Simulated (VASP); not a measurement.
The system is B2As.

```
B As
1.0
     0.00000    3.24098    3.24098
     3.24098    0.00000    3.24098
     3.24098    3.24098    0.00000
B As
4 2
Direct
  0.62500 0.62500 0.62500
  0.12500 0.62500 0.62500
  0.62500 0.62500 0.12500
  0.62500 0.12500 0.62500
  0.00000 0.00000 0.00000
  0.25000 0.25000 0.25000
```

```yaml
Program: VASP 6.6.1
Task: relaxation of cell and atoms
Functional: PBE
Potentials_or_basis: VASP PAW PBE potentials, release 64 (B, As)
Cutoff: 600 eV
k_mesh: 4 × 4 × 4
Occupations: gaussian, width 0.1 eV
Spin: no spin polarisation
```

At the start: pressure -10.5 GPa; volume 11.35 Å³/atom.

Question: Where does the relaxation end?

Answer: Over 3 steps the energy falls by 34.9 meV/atom and the volume is 10.37 Å³/atom (-8.6 %); space group Fd-3m (No. 227, to 0.05 Å).

The path:
```csv
step,energy change (eV),largest force (eV/Å),pressure (GPa),volume (Å³)
1,0.0000,0.0000,-10.54,68.09
2,-0.1973,0.0000,3.10,60.99
3,-0.2093,0.0000,0.05,62.24
```

Final structure:
```xyz
6
Lattice="0.0000 3.1454 3.1454 3.1454 0.0000 3.1454 3.1454 3.1454 0.0000" Properties=species:S:1:pos:R:3 pbc="T T T"
B     3.9317    3.9317    3.9317
B     3.9317    2.3590    2.3590
B     2.3590    2.3590    3.9317
B     2.3590    3.9317    2.3590
As    0.0000    0.0000    0.0000
As    1.5727    1.5727    1.5727
```

Caveat: the k points lie up to 0.43 Å⁻¹ apart in the final cell.

The PBE cell relaxation behind this (6 atoms in its input) took 73 s of wall time on one MPI rank of AMD EPYC 7R13 (Zen 3). Launch command: `mpirun -np 1 vasp_std > vasp.out`. The host was shared with other jobs, which can slow a run.

A closer look at the VASP input:

There is a warning in the output of the VASP run above:

```
Your highest band is occupied at some k-points! Unless you are
performing a calculation for an insulator or semiconductor, without
unoccupied bands, you have included TOO FEW BANDS!! Please increase
the parameter NBANDS in file INCAR to ensure that the highest band
is unoccupied at all k-points. It is always recommended to include
a few unoccupied bands to accelerate the convergence of
molecular-dynamics runs (even for insulators or semiconductors),
since the presence of unoccupied bands improves wavefunction
prediction and helps to suppress 'band-crossings'.
```

With 15 bands the highest one wasn't always empty. A run without an empty band can't tell whether further states should be occupied, and if they should, its results are off.

The run was repeated with this line in the INCAR, and nothing else changed:

```
NBANDS = 21
```

The warning no longer appears.

|  | first run | second run |
| --- | --- | --- |
| relaxed volume per atom (Å³) | 10.37 | 10.37 |

Here the values hardly move, which could only be known by checking.

Both runs used VASP 6.6.1, the later one in a build with local bug fixes. The second took 29 s on one core of an Intel Xeon 6975P-C, on a shared host.
